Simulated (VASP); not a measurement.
# Si6Sn (P6/m) in VASP: a series of runs, part 2 of 2

VASP 6.6.1. Earlier steps stand in the parts before.

## (3) Relaxation of cell and atoms, PBE

This run uses another cell than the first one, of 16.06 Å³/atom, 0.937 times its volume.

The input, INCAR:

```
SYSTEM = Si6Sn
PREC = Accurate
ENCUT = 600
EDIFF = 1E-7
ISMEAR = 0
SIGMA = 0.2
LREAL = .False.
LASPH = .True.
NELM = 100
ALGO = Normal
ISIF = 3
LWAVE = .False.
LCHARG = .False.
GGA = PE
IBRION = 2
NSW = 36
EDIFFG = -0.08
```

The input, KPOINTS:

```
Automatic mesh
0
Gamma
  3 3 6
  0 0 0
```

The input, POSCAR:

```
Si6Sn
1.0
    7.0000000000      0.0000000000      0.0000000000
   -3.5000000000      6.0621778300      0.0000000000
    0.0000000000      0.0000000000      2.6500000000
Si Sn
6 1
Direct
    0.2857140000      0.4285710000      0.0000000000
    0.4285710000      0.1428570000      0.0000000000
    0.8571430000      0.2857140000      0.0000000000
    0.5714290000      0.8571430000      0.0000000000
    0.7142860000      0.5714290000      0.0000000000
    0.1428570000      0.7142860000      0.0000000000
    0.0000000000      0.0000000000      0.0000000000
```

Potentials or basis: VASP PAW PBE potentials, release 64 (Si, Sn_d).

Started as:

```sh
$ cat potpaw_PBE.64/Si/POTCAR potpaw_PBE.64/Sn_d/POTCAR > POTCAR
$ mpirun -np 1 vasp_std > vasp.out
```

OUTCAR:

```text
SYSTEM = Si6Sn
   PREC = Accurate
   ENCUT = 600
   EDIFF = 1E-7
   ISMEAR = 0
   LREAL = .False.
   LASPH = .True.
   NELM = 100
   ISIF = 3
   GGA = PE
   IBRION = 2
   NSW = 36
   EDIFFG = -0.08

 ion  position               nearest neighbor table
   1  0.286  0.429  0.000-   3 2.65   2 2.65   7 2.65   5 2.65   6 2.65   4 2.65
   2  0.429  0.143  0.000-   7 2.65   1 2.65   6 2.65   4 2.65   3 2.65   5 2.65
   3  0.857  0.286  0.000-   1 2.65   7 2.65   4 2.65   6 2.65   2 2.65   5 2.65
   4  0.571  0.857  0.000-   7 2.65   5 2.65   3 2.65   2 2.65   6 2.65   1 2.65
   5  0.714  0.571  0.000-   6 2.65   4 2.65   7 2.65   1 2.65   3 2.65   2 2.65
   6  0.143  0.714  0.000-   5 2.65   7 2.65   2 2.65   3 2.65   4 2.65   1 2.65
   7  0.000  0.000  0.000-   2 2.65   4 2.65   3 2.65   6 2.65   5 2.65   1 2.65

  LATTYP: Found a hexagonal cell.
 ALAT       =     7.0000000000
 C/A-ratio  =     0.3785714286

  Lattice vectors:

 A1 = (   7.0000000000,   0.0000000000,   0.0000000000)
[... 297 lines left out ...]
[... ionic steps 4 to 7 ...]

--------------------------------------- Ionic step        8  -------------------------------------------

 number of electron      38.0000007 magnetization

------------------------ aborting loop because EDIFF is reached ----------------------------------------
[... 77 lines left out ...]
--------------------------------------- Ionic step       10  -------------------------------------------

 number of electron      38.0000007 magnetization

 Free energy of the ion-electron system (eV)
  ---------------------------------------------------
  ext. energy  EPLUGINS =         0.00000000
  ---------------------------------------------------
  free energy    TOTEN  =       -33.90880761 eV

  energy without entropy =      -33.87115396  energy(sigma->0) =      -33.88998079

 E-fermi :   8.7202     XC(G=0): -10.7255

 val. band max:        8.6354228446   @ k =   0.3333   0.3333   0.5000
 cond. band min:       8.8102000420   @ k =   0.3333   0.0000   0.1667
 fundamental gap:      0.1747771974
 Fermi energy:         8.7202023394

 k-point     1 :       0.0000    0.0000    0.0000
  band No.  band energies     occupation
      1     -13.7147      2.00000
      2     -12.9470      2.00000
      3     -12.9470      2.00000
      4     -12.6638      2.00000
      5     -12.6638      2.00000
      6      -4.4292      2.00000
[... 335 lines left out ...]
  FREE ENERGIE OF THE ION-ELECTRON SYSTEM (eV)
  ---------------------------------------------------
  free  energy   TOTEN  =       -33.9088076113 eV

  energy  without entropy=      -33.8711539633  energy(sigma->0) =      -33.88998079

 reached required accuracy - stopping structural energy minimisation
```

OSZICAR:

```text
N       E                     dE             d eps       ncg     rms          rms(c)
DAV:   1     0.248120424210E+03    0.24812E+03   -0.18064E+04   552   0.191E+03
DAV:   2    -0.339295813584E+01   -0.25151E+03   -0.24663E+03   573   0.431E+02
DAV:   3    -0.319276259148E+02   -0.28535E+02   -0.27454E+02   708   0.111E+02
[... 102 lines left out ...]
DAV:   4    -0.339088122586E+02    0.15285E-04   -0.81933E-05   744   0.707E-02    0.120E-02
DAV:   5    -0.339088085622E+02    0.36964E-05   -0.72464E-06   652   0.193E-02    0.350E-03
DAV:   6    -0.339088079791E+02    0.58306E-06   -0.66977E-07   653   0.775E-03    0.207E-03
DAV:   7    -0.339088076347E+02    0.34441E-06   -0.61617E-08   325   0.206E-03    0.406E-04
DAV:   8    -0.339088076113E+02    0.23375E-07   -0.12864E-08   290   0.100E-03
  10 F= -.33908808E+02 E0= -.33889981E+02  d E =-.459104E-02
```

CONTCAR:

```text
Si6Sn
   1.00000000000000
     7.3551935359635712    0.0000000011637335    0.0000000000000000
    -3.6775967689896074    6.3697844553492420    0.0000000000000000
     0.0000000000000000   -0.0000000000000000    2.5802600196437608
  Si              Sn
     6     1
Direct
     0.3005179588798819    0.4481925195753702    1.0000000000000000
     0.4481925195751684    0.1476745606954520    0.0000000000000000
     0.8523254393047136    0.3005179588799183    1.0000000000000000
     0.5518074804248317    0.8523254393045481    0.0000000000000000
     0.6994820411201180    0.5518074804246297    0.0000000000000000
     0.1476745606952864    0.6994820411200817    0.0000000000000000
     0.0000000000000000    0.0000000000000000    0.0000000000000000

  0.00000000E+00  0.00000000E+00  0.00000000E+00
  0.00000000E+00  0.00000000E+00  0.00000000E+00
  0.00000000E+00  0.00000000E+00  0.00000000E+00
  0.00000000E+00  0.00000000E+00  0.00000000E+00
  0.00000000E+00  0.00000000E+00  0.00000000E+00
  0.00000000E+00  0.00000000E+00  0.00000000E+00
  0.00000000E+00  0.00000000E+00  0.00000000E+00
```

It took 5.6 min on 1 thread of Intel Xeon 6975P-C, shared host; peak memory 0.29 GiB.

What came out:

```
Free energy                            : -33.9088 eV
Relaxed volume                         : 17.27 Å³/atom
Relaxed cell                           : a = 7.355 Å, b = 7.355 Å, c = 2.580 Å, α = 90.00°, β = 90.00°, γ = 120.00°
Space group after relaxing (to 0.05 Å) : P6/m (No. 175)
Energy gained by relaxing              : 142.8 meV/atom
Ionic steps                            : 10
Pressure after relaxing                : -0.2 GPa
Largest force after relaxing           : 0.074 eV/Å
```

Forces in eV/Å, atoms in the order of the input:
```
Si   0.073  0.011  0.000
Si   0.046 -0.058  0.000
Si   0.027  0.069  0.000
Si  -0.046  0.058  0.000
Si  -0.073 -0.011  0.000
Si  -0.027 -0.069  0.000
Sn   0.000  0.000  0.000
```

Step by step:
```
step  energy change (eV)  largest force (eV/Å)  pressure (GPa)  volume (Å³)
   1              0.0000                1.2487            7.78       112.45
   2             -0.5640                0.4701           -1.91       124.91
   3             -0.8138                0.6243            0.22       120.21
   4             -0.8143                0.6311            0.32       120.04
   5             -0.9204                0.4128           -0.97       121.35
   6             -0.9501                0.2241           -1.80       122.50
   7             -0.9948                0.1289            0.44       120.09
   8             -0.9952                0.1172            0.22       120.31
   9             -0.9989                0.0898           -0.03       120.64
  10             -0.9998                0.0741           -0.21       120.89
```

Final structure:
```xyz
7
Lattice="7.3552 0.0000 0.0000 -3.6776 6.3698 0.0000 0.0000 0.0000 2.5803" Properties=species:S:1:pos:R:3 pbc="T T T"
Si    0.5621    2.8549    2.5803
Si    2.7535    0.9407    0.0000
Si    5.1638    1.9142    2.5803
Si    0.9241    5.4291    0.0000
Si    3.1155    3.5149    0.0000
Si   -1.4862    4.4556    0.0000
Sn    0.0000    0.0000    0.0000
```

Levels at points of the mesh, in eV from the Fermi level:
```
           k point  band 15  band 16  band 17  band 18  band 19  band 20  band 21  band 22  band 23
(0.00, 0.00, 0.00)    -2.46    -2.42    -2.42    -2.17     0.82     1.19     1.25     1.25     1.69
(0.00, 0.00, 0.50)    -3.45    -3.35    -3.35    -2.73    -2.73     1.18     1.71     1.71     1.77
```

Caveat: the k points lie up to 0.41 Å⁻¹ apart in the final cell; the bands computed are all filled at some k points, so no gap is given; spin-orbit coupling is left out, which moves the levels of the heavy elements; the relaxation stopped at a loose force limit of 0.08 eV/Å, so its end isn't a converged minimum.

## (4) Single point, PBE

This run uses another cell than the first one, of 17.38 Å³/atom, 1.014 times its volume.

The input, INCAR:

```
SYSTEM = Si6Sn
PREC = Accurate
ENCUT = 520
EDIFF = 1E-6
ISMEAR = 0
SIGMA = 0.1
LREAL = .FALSE.
LASPH = .TRUE.
NELM = 100
ALGO = Normal
ISIF = 2
LWAVE = .FALSE.
LCHARG = .TRUE.
GGA = PE
LELF = .TRUE.
LVHAR = .TRUE.
NBANDS = 28
```

The input, KPOINTS:

```
regular mesh
0
G
  6 6 12
  0 0 0
```

The input, POSCAR:

```
Si6Sn
1.0
    7.3234830621      0.0000000000      0.0000000000
   -3.6617415310      6.3423223759      0.0000000000
    0.0000000000      0.0000000000      2.6185868248
Si Sn
6 1
Direct
    0.3086282022      0.4526855184      0.0000000000
    0.4526855184      0.1440573161      0.0000000000
    0.8559426839      0.3086282022      0.0000000000
    0.5473144816      0.8559426839      0.0000000000
    0.6913717978      0.5473144816      0.0000000000
    0.1440573161      0.6913717978      0.0000000000
    0.0000000000      0.0000000000      0.0000000000
```

Started as:

```sh
$ cat potpaw_PBE.64/Si/POTCAR potpaw_PBE.64/Sn_d/POTCAR > POTCAR
$ mpirun -np 1 vasp_std > vasp.out
```

Run time: 3 min. Hardware: 1 thread of Intel Xeon 6975P-C, shared host; peak memory 0.33 GiB.

The run converged. Its results:

- Free energy: -33.4969 eV
- Pressure: 0.0 GPa
- Largest force: 0.007 eV/Å
- Band gap on the k mesh: zero (band 19 reaches 10.46 eV, above the bottom of band 20 at 7.00 eV)

Forces on the atoms (eV/Å):
```
Si  -0.003  0.006  0.000
Si   0.004  0.006  0.000
Si  -0.007  0.001  0.000
Si  -0.004 -0.006  0.000
Si   0.003 -0.006  0.000
Si   0.007 -0.001  0.000
Sn   0.000  0.000  0.000
```

Levels at points of the mesh, in eV from the Fermi level:
```csv
k point,band 15,band 16,band 17,band 18,band 19,band 20,band 21,band 22,band 23,band 24
"(0.00, 0.00, 0.00)",-2.28,-2.23,-2.23,-1.95,0.74,1.47,1.47,1.63,2.03,2.03
"(0.50, 0.00, 0.00)",-4.41,-1.96,-1.50,-0.69,-0.66,3.11,3.52,3.56,3.75,4.78
"(0.00, 0.00, 0.50)",-3.33,-3.33,-3.32,-2.42,-2.42,0.85,1.57,1.57,1.77,1.77
"(0.50, 0.00, 0.50)",-2.85,-2.50,-2.15,-1.88,-1.49,-1.19,-0.69,-0.47,1.62,2.14
```

Caveat: spin-orbit coupling is left out, which moves the levels of the heavy elements.

## (5) Relaxation of cell and atoms, PBE

The input, INCAR:

```
SYSTEM = Si6Sn
ALGO = Normal
EDIFF = 1E-7
EDIFFG = -0.01
ENCUT = 600
GGA = PE
IBRION = 2
ISIF = 3
ISMEAR = 0
LASPH = .TRUE.
LCHARG = .FALSE.
LREAL = .FALSE.
LWAVE = .FALSE.
NELM = 100
NSW = 100
PREC = Accurate
SIGMA = 0.1
```

The input, KPOINTS:

```
k-points
0
G
  6 6 12
  0 0 0
```

The input, POSCAR:

```
Si6Sn
1.0
    7.3257404072      0.0000000000      0.0000000000
   -3.6628702036      6.3442772942      0.0000000000
    0.0000000000      0.0000000000      2.5818997678
Si Sn
6 1
Direct
    0.3025293473      0.4483926229      0.0000000000
    0.4483926229      0.1458632755      0.0000000000
    0.8541367245      0.3025293473      0.0000000000
    0.5516073771      0.8541367245      0.0000000000
    0.6974706527      0.5516073771      0.0000000000
    0.1458632755      0.6974706527      0.0000000000
    0.0000000000      0.0000000000      0.0000000000
```

Potentials or basis: VASP PAW PBE potentials, release 64 (Si, Sn_d).

Started as:

```sh
$ cat potpaw_PBE.64/Si/POTCAR potpaw_PBE.64/Sn_d/POTCAR > POTCAR
$ mpirun -np 1 vasp_std > vasp.out
```

OUTCAR:

```text
SYSTEM = Si6Sn
   EDIFF = 1E-7
   EDIFFG = -0.01
   ENCUT = 600
   GGA = PE
   IBRION = 2
   ISIF = 3
   ISMEAR = 0
   LASPH = .TRUE.
   LREAL = .FALSE.
   NELM = 100
   NSW = 100
   PREC = Accurate

 ion  position               nearest neighbor table
   1  0.303  0.448  0.000-   6 2.60   4 2.60   5 2.60   3 2.90   7 2.90   2 2.90
   2  0.448  0.146  0.000-   3 2.60   5 2.60   4 2.60   6 2.90   7 2.90   1 2.90
   3  0.854  0.303  0.000-   2 2.60   5 2.60   6 2.60   1 2.90   7 2.90   4 2.90
   4  0.552  0.854  0.000-   6 2.60   1 2.60   2 2.60   3 2.90   7 2.90   5 2.90
   5  0.697  0.552  0.000-   3 2.60   2 2.60   1 2.60   6 2.90   7 2.90   4 2.90
   6  0.146  0.697  0.000-   4 2.60   1 2.60   3 2.60   5 2.90   7 2.90   2 2.90
   7  0.000  0.000  0.000-   3 2.90   6 2.90   5 2.90   1 2.90   2 2.90   4 2.90

  LATTYP: Found a hexagonal cell.
 ALAT       =     7.3257404072
 C/A-ratio  =     0.3524421593

[... 526 lines left out ...]
  free energy    TOTEN  =       -33.49729118 eV

  energy without entropy =      -33.48293504  energy(sigma->0) =      -33.49011311

 E-fermi :   8.5692     XC(G=0): -10.6901

 val. band max:        8.5649900048   @ k =   0.3333   0.0000   0.4167
 cond. band min:       8.5699642584   @ k =   0.3333   0.1667   0.0000
 fundamental gap:      0.0049742537
 Fermi energy:         8.5691658189

 k-point     1 :       0.0000    0.0000    0.0000
  band No.  band energies     occupation
      1     -13.6974      2.00000
      2     -13.0114      2.00000
      3     -13.0114      2.00000
      4     -12.7591      2.00000
      5     -12.7591      2.00000
      6      -4.5080      2.00000
[... 613 lines left out ...]
     22      11.4525      0.00000
     23      11.6306      0.00000

 [... further k-points ...]

------------------------ aborting loop because EDIFF is reached ----------------------------------------

  FORCE on cell =-STRESS in cart. coord.  units (eV):
  Direction    XX          YY          ZZ          XY          YZ          ZX
  --------------------------------------------------------------------------------------
  -------------------------------------------------------------------------------------
  Total        0.0105377      0.0105377     -0.0551095     -0.0000000     -0.0000000      0.0000000
  in kB        0.1387926      0.1387926     -0.7258502     -0.0000003     -0.0000000      0.0000000
  external PRESSURE =      -0.1494217 kB  Pullay stress =       0.0000000 kB
[... 22 lines left out ...]
  FREE ENERGIE OF THE ION-ELECTRON SYSTEM (eV)
  ---------------------------------------------------
  free  energy   TOTEN  =       -33.4972911757 eV

  energy  without entropy=      -33.4829350418  energy(sigma->0) =      -33.49011311

 reached required accuracy - stopping structural energy minimisation
```

OSZICAR:

```text
N       E                     dE             d eps       ncg     rms          rms(c)
DAV:   1     0.249883554067E+03    0.24988E+03   -0.17837E+04  2591   0.188E+03
DAV:   2    -0.159703450936E+01   -0.25148E+03   -0.24631E+03  2618   0.432E+02
[... 83 lines left out ...]
DAV:   1    -0.334973135681E+02   -0.14137E-03   -0.10353E-02  2632   0.604E-01    0.454E-02
DAV:   2    -0.334973119154E+02    0.16527E-05   -0.51805E-04  3251   0.155E-01    0.227E-02
DAV:   3    -0.334972908835E+02    0.21032E-04   -0.54365E-05  3215   0.575E-02    0.661E-03
DAV:   4    -0.334972908980E+02   -0.14488E-07   -0.68322E-06  3228   0.142E-02    0.290E-03
DAV:   5    -0.334972911002E+02   -0.20218E-06   -0.47118E-07  2847   0.486E-03    0.120E-03
DAV:   6    -0.334972911757E+02   -0.75511E-07   -0.71598E-08  1667   0.201E-03
   9 F= -.33497291E+02 E0= -.33490113E+02  d E =-.529582E-03
```

CONTCAR:

```text
Si6Sn
   1.00000000000000
     7.3230857275147301    0.0000000001023001    0.0000000000000000
    -3.6615428638459595    6.3419782741024546    0.0000000000000000
    -0.0000000000000000   -0.0000000000000000    2.6192145991437430
  Si              Sn
     6     1
Direct
     0.3086807935278393    0.4528681959024131    0.0000000000000000
     0.4528681959024130    0.1441874022745720    0.0000000000000000
     0.8558125977254282    0.3086807935278393    0.0000000000000000
     0.5471318040975869    0.8558125977254281    0.0000000000000000
     0.6913192064721607    0.5471318040975870    0.0000000000000000
     0.1441874022745720    0.6913192064721607    0.0000000000000000
     0.0000000000000000    0.0000000000000000    0.0000000000000000

  0.00000000E+00  0.00000000E+00  0.00000000E+00
  0.00000000E+00  0.00000000E+00  0.00000000E+00
  0.00000000E+00  0.00000000E+00  0.00000000E+00
  0.00000000E+00  0.00000000E+00  0.00000000E+00
  0.00000000E+00  0.00000000E+00  0.00000000E+00
  0.00000000E+00  0.00000000E+00  0.00000000E+00
  0.00000000E+00  0.00000000E+00  0.00000000E+00
```

Run time: 18 min. Hardware: 1 thread of Intel Xeon 6975P-C, shared host; peak memory 0.41 GiB.

What came out:

| Quantity | Value |
| --- | --- |
| Free energy | -33.4973 eV |
| Relaxed volume | 17.38 Å³/atom |
| Relaxed cell | a = 7.323 Å, b = 7.323 Å, c = 2.619 Å, α = 90.00°, β = 90.00°, γ = 120.00° |
| Space group after relaxing (to 0.05 Å) | P6/m (No. 175) |
| Energy gained by relaxing | 6.5 meV/atom |
| Ionic steps | 9 |
| Pressure after relaxing | 0.0 GPa |
| Largest force after relaxing | 0.004 eV/Å |

Forces on the atoms (eV/Å):
```
Si   0.000 -0.004  0.000
Si  -0.003 -0.002  0.000
Si   0.003 -0.002  0.000
Si   0.003  0.002  0.000
Si   0.000  0.004  0.000
Si  -0.003  0.002  0.000
Sn   0.000  0.000  0.000
```

Stress tensor (GPa, compression positive):
```
 0.01  0.00  0.00
 0.00  0.01  0.00
 0.00  0.00 -0.07
```

Step by step:
```
step  energy change (eV)  largest force (eV/Å)  pressure (GPa)  volume (Å³)
   1              0.0000                0.2219            0.74       120.00
   2             -0.0313                0.1462           -0.23       121.35
   3             -0.0314                0.1494           -0.19       121.30
   4             -0.0382                0.0992            0.05       121.13
   5             -0.0427                0.0551            0.50       120.84
   6             -0.0447                0.0274           -0.23       121.99
   7             -0.0450                0.0339           -0.06       121.72
   8             -0.0454                0.0172           -0.04       121.68
   9             -0.0455                0.0036           -0.01       121.64
```

Final structure:
```
Si Sn
1.0
     7.32309    0.00000    0.00000
    -3.66154    6.34198    0.00000
     0.00000    0.00000    2.61921
Si Sn
6 1
Direct
  0.30868 0.45287 0.00000
  0.45287 0.14419 0.00000
  0.85581 0.30868 0.00000
  0.54713 0.85581 0.00000
  0.69132 0.54713 0.00000
  0.14419 0.69132 0.00000
  0.00000 0.00000 0.00000
```

Levels at points of the mesh, in eV from the Fermi level:
| k point | band 15 | band 16 | band 17 | band 18 | band 19 | band 20 | band 21 | band 22 | band 23 |
| --- | --- | --- | --- | --- | --- | --- | --- | --- | --- |
| (0.00, 0.00, 0.00) | -2.27 | -2.23 | -2.23 | -1.95 | 0.74 | 1.48 | 1.48 | 1.63 | 2.04 |
| (0.50, 0.00, 0.00) | -4.41 | -1.97 | -1.50 | -0.68 | -0.66 | 3.11 | 3.52 | 3.56 | 3.75 |
| (0.00, 0.00, 0.50) | -3.33 | -3.33 | -3.32 | -2.41 | -2.41 | 0.84 | 1.57 | 1.57 | 1.76 |
| (0.50, 0.00, 0.50) | -2.86 | -2.50 | -2.15 | -1.88 | -1.48 | -1.19 | -0.69 | -0.47 | 1.61 |

Caveat: the bands computed are all filled at some k points, so no gap is given; spin-orbit coupling is left out, which moves the levels of the heavy elements.

## (6) Summary

| task | cell | k mesh | cutoff (eV) | smearing | gap on the mesh (eV) | pressure (GPa) | relaxed volume (Å³/atom) | largest force (eV/Å) |
| --- | --- | --- | --- | --- | --- | --- | --- | --- |
| single point | a = 7.326, b = 7.326, c = 2.582 Å, angles 90.0, 90.0, 120.0°, 7 atoms | 3 × 3 × 6 | 520 | gaussian 0.2 eV | none | 0.4 | - | 0.02 |
| relaxation of cell and atoms | relaxed from a = 7.000, b = 7.000, c = 2.650 Å, angles 90.0, 90.0, 120.0°, 7 atoms | 3 × 3 × 6 | 600 | gaussian 0.2 eV | - | -0.2 | 17.27 | 0.07 |
| single point | a = 7.323, b = 7.323, c = 2.619 Å, angles 90.0, 90.0, 120.0°, 7 atoms | 6 × 6 × 12 | 520 | gaussian 0.1 eV | none | 0.0 | - | 0.01 |
| relaxation of cell and atoms | relaxed from a = 7.326, b = 7.326, c = 2.582 Å, angles 90.0, 90.0, 120.0°, 7 atoms | 6 × 6 × 12 | 600 | gaussian 0.1 eV | - | 0.0 | 17.38 | - |

Alike in all rows: level PBE; potentials or basis VASP PAW PBE potentials, release 64 (Si, Sn_d); no spin polarisation.

Caveats: some runs use coarse meshes; spin-orbit coupling is left out, which moves the levels of the heavy elements; the bands computed are all filled at some k points, so no gap is given (some runs); the relaxation stopped at a loose force limit of 0.08 eV/Å, so its end isn't a converged minimum (some runs).

Total energies depend on the potentials used, so only differences within one code and one set of settings carry meaning.

A closer look at the VASP input:

There is a warning in the output of one of the VASP runs behind these results (Si6Sn, PBE, 3×3×6 mesh):

```
Your highest band is occupied at some k-points! Unless you are
performing a calculation for an insulator or semiconductor, without
unoccupied bands, you have included TOO FEW BANDS!! Please increase
the parameter NBANDS in file INCAR to ensure that the highest band
is unoccupied at all k-points. It is always recommended to include
a few unoccupied bands to accelerate the convergence of
molecular-dynamics runs (even for insulators or semiconductors),
since the presence of unoccupied bands improves wavefunction
prediction and helps to suppress 'band-crossings'.
```

With 23 bands the highest one wasn't always empty. A run without an empty band can't tell whether further states should be occupied, and if they should, its results are off.

So the calculation was run again with this line in the INCAR, and nothing else changed:

```
NBANDS = 33
```

The warning no longer appears.

|  | first run | second run |
| --- | --- | --- |
| energy per atom, σ → 0 (eV) | -4.8414 | -4.8415 |
| relaxed volume per atom (Å³) | 17.27 | 17.29 |
| relaxed length of the first cell vector (Å) | 7.355 | 7.359 |
| relaxed length of the third cell vector (Å) | 2.580 | 2.581 |

Here the values hardly move, which could only be known by checking.

Both runs used VASP 6.6.1, the later one in a build with local bug fixes. The second took 210 s on one core of an Intel Xeon 6975P-C, on a shared host.
